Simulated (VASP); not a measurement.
Write the native input for VASP 6.6.1 that does the following.

| Item | Value |
| --- | --- |
| Task | dielectric tensor |
| Functional | r2SCAN |
| Potentials or basis | VASP PAW PBE potentials, release 64 (B, P) |
| Cutoff | 520 eV |
| k mesh | 8 × 8 × 8 |
| Occupations | gaussian, width 0.01 eV |
| Spin | no spin polarisation |
| Dipole correction | no |
| Further INCAR settings | ALGO = Normal; EDIFF = 1e-08 |

The structure of BP lies in POSCAR:

```
BP
1.0
    0.0000000000      2.2683154741      2.2683154741
    2.2683154741      0.0000000000      2.2683154741
    2.2683154741      2.2683154741      0.0000000000
B P
1 1
Direct
    0.0000000000      0.0000000000      0.0000000000
    0.2500000000      0.2500000000      0.2500000000
```

These files were run (other wordings do the same):

INCAR

```
PREC = Accurate
ENCUT = 520
EDIFF = 1E-8
ISMEAR = 0
SIGMA = 0.01
LREAL = False
LASPH = True
NELM = 80
ALGO = Normal
ISIF = 2
LWAVE = False
LCHARG = False
METAGGA = R2SCAN
LMIXTAU = True
LCALCEPS = True
```

KPOINTS

```
Automatic mesh
0
Gamma
  8 8 8
```

Potentials or basis: VASP PAW PBE potentials, release 64 (B, P).

Launch:

```console
$ cat potpaw_PBE.64/B/POTCAR potpaw_PBE.64/P/POTCAR > POTCAR
$ mpirun -np 1 vasp_std > vasp.out
```

It gave:

```
Band gap on the k mesh                  : 1.48 eV, indirect (least direct gap 3.64 eV)
Electronic dielectric tensor (diagonal) : 8.63
Born charges (mean of the diagonal)     : B -0.44; P +0.44 e
```

Run time: 33 min on 1 thread of AMD EPYC 7R43 64-Core Processor (Zen 3) (shared host), peak memory 0.21 GiB.

Follow-up:

There is a warning in the output of the VASP run above:

```
One or more components of EFIELD_PEAD are too large for comfort. In
all probability, you are too near to the onset of Zener tunneling.
Possible SOLUTIONS:
) Choose a smaller electric field.
) Use a less dense grid of k-points.
```

The finite field is too strong for this gap and k mesh. Near the onset of Zener tunnelling the polarised state is no longer stable, and the response needn't be linear. A weaker field also needs a tight EDIFF, as the signal shrinks with it.

The run was repeated with this line in the INCAR, all else as before:

```
EFIELD_PEAD = 0.002 0.002 0.002
```

The warning no longer appears.

|  | first run | second run |
| --- | --- | --- |
| electronic dielectric constant, mean of the diagonal | 8.63 | 8.54 |

With the change the dielectric constant falls by 0.09 (1.0 %). The weaker field's signal is nearer the noise of the electronic convergence, so the difference is a guide to the uncertainty rather than a correction.

Both runs used VASP 6.6.1, the later one in a build with local bug fixes that don't change this comparison. The second took 8.0 min on one core of an Intel Xeon Platinum 8375C, on a shared host.
